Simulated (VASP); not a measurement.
Se:

```xyz
6
Lattice="-0.0149 -0.0547 -2.7167 -0.0043 -5.3772 -0.1118 -10.8505 -0.0086 -0.0609" Properties=species:S:1:pos:R:3 pbc="T T T"
Se   -5.4863   -5.4719   -0.1703
Se    0.0587    0.0268    0.0737
Se  -10.8979   -2.7128   -0.0689
Se   -5.3237   -2.6638   -2.8030
Se   -8.2638   -5.5247   -2.8971
Se   -2.7002   -5.3522   -2.9145
```

| Property | Result |
| --- | --- |
| Program | VASP 6.6.1 |
| Task | relaxation of cell and atoms |
| Functional | PBE |
| Potentials or basis | VASP PAW PBE potentials, release 64 (Se) |
| Cutoff | 600 eV |
| k mesh | 8 × 4 × 2 |
| Occupations | gaussian, width 0.2 eV |
| Spin | no spin polarisation |

At the start: pressure 1.6 GPa; volume 26.41 Å³/atom.

Q: Where does the relaxation end?

A: Over 31 steps the energy falls by 25.7 meV/atom and the volume is 27.00 Å³/atom (+2.3 %); space group Pm (No. 6, to 0.05 Å).

The path:
```tsv
step	energy change (eV)	largest force (eV/Å)	pressure (GPa)	volume (Å³)
1	0.0000	0.6482	1.58	158.43
2	-0.0869	0.3374	-0.46	164.47
3	-0.0870	0.3287	-0.52	164.69
4	-0.1155	0.2094	-0.42	163.77
5	-0.1371	0.1385	-0.09	162.04
6	-0.1390	0.1244	0.56	160.82
7	-0.1427	0.1098	0.25	161.36
8	-0.1455	0.0792	-0.09	162.37
9	-0.1456	0.0708	-0.18	162.67
10	-0.1477	0.0496	-0.09	162.29
11	-0.1483	0.0483	0.00	161.98
12	-0.1490	0.0428	0.06	161.90
13	-0.1492	0.0406	0.10	161.84
14	-0.1495	0.0395	0.08	161.89
15	-0.1502	0.0363	0.01	162.04
16	-0.1504	0.0481	-0.12	162.33
17	-0.1505	0.0411	-0.07	162.23
18	-0.1508	0.0397	-0.05	162.15
19	-0.1512	0.0387	0.03	161.90
20	-0.1515	0.0342	0.03	161.91
21	-0.1522	0.0369	0.03	161.94
22	-0.1516	0.0560	0.03	162.00
23	-0.1523	0.0389	0.03	161.96
24	-0.1525	0.0355	-0.05	162.11
25	-0.1525	0.0352	-0.05	162.11
26	-0.1529	0.0292	-0.02	162.02
27	-0.1532	0.0306	0.02	161.88
28	-0.1532	0.0312	0.05	161.81
29	-0.1536	0.0277	0.03	161.88
30	-0.1537	0.0274	0.01	161.96
31	-0.1540	0.0250	-0.03	162.03
```

Final structure:
```cif
data_structure
_symmetry_space_group_name_H-M 'P 1'
_symmetry_Int_Tables_number 1
_cell_length_a 2.7184
_cell_length_b 5.4628
_cell_length_c 10.9113
_cell_angle_alpha 90.283
_cell_angle_beta 90.035
_cell_angle_gamma 90.057
_cell_volume 162.03
loop_
_atom_site_label
_atom_site_type_symbol
_atom_site_fract_x
_atom_site_fract_y
_atom_site_fract_z
_atom_site_occupancy
Se1 Se 0.00068 0.00523 0.50230 1
Se2 Se 0.99904 0.99812 0.00240 1
Se3 Se 0.00415 0.49778 0.99544 1
Se4 Se 0.00070 0.50547 0.49555 1
Se5 Se 0.00020 0.02538 0.75206 1
Se6 Se 0.99523 0.96802 0.25225 1
```

The PBE cell relaxation behind this (6 atoms in its input) took 30 min of wall time on one MPI rank of Intel Xeon 6975P-C (Granite Rapids). The command was `mpirun -np 1 vasp_std > vasp.out`. The host was shared with other jobs, which can slow a run.

A second look at the settings:

There is a warning in the output of the VASP run above:

```
Your highest band is occupied at some k-points! Unless you are
performing a calculation for an insulator or semiconductor, without
unoccupied bands, you have included TOO FEW BANDS!! Please increase
the parameter NBANDS in file INCAR to ensure that the highest band
is unoccupied at all k-points. It is always recommended to include
a few unoccupied bands to accelerate the convergence of
molecular-dynamics runs (even for insulators or semiconductors),
since the presence of unoccupied bands improves wavefunction
prediction and helps to suppress 'band-crossings'.
```

With 22 bands the highest one wasn't always empty. A run without an empty band can't tell whether further states should be occupied, and if they should, its results are off.

The run was repeated with this line in the INCAR, and nothing else changed:

```
NBANDS = 31
```

The warning no longer appears.

|  | first run | second run |
| --- | --- | --- |
| relaxed volume per atom (Å³) | 27.00 | 27.00 |
| relaxed length of the first cell vector (Å) | 2.718 | 2.714 |
| relaxed length of the second cell vector (Å) | 5.463 | 5.466 |
| relaxed length of the third cell vector (Å) | 10.911 | 10.923 |

Here the values hardly move, which could only be known by checking.

Both runs used VASP 6.6.1, the later one in a build with local bug fixes. The second took 62 min on one core of an Intel Xeon Platinum 8375C, on a shared host.
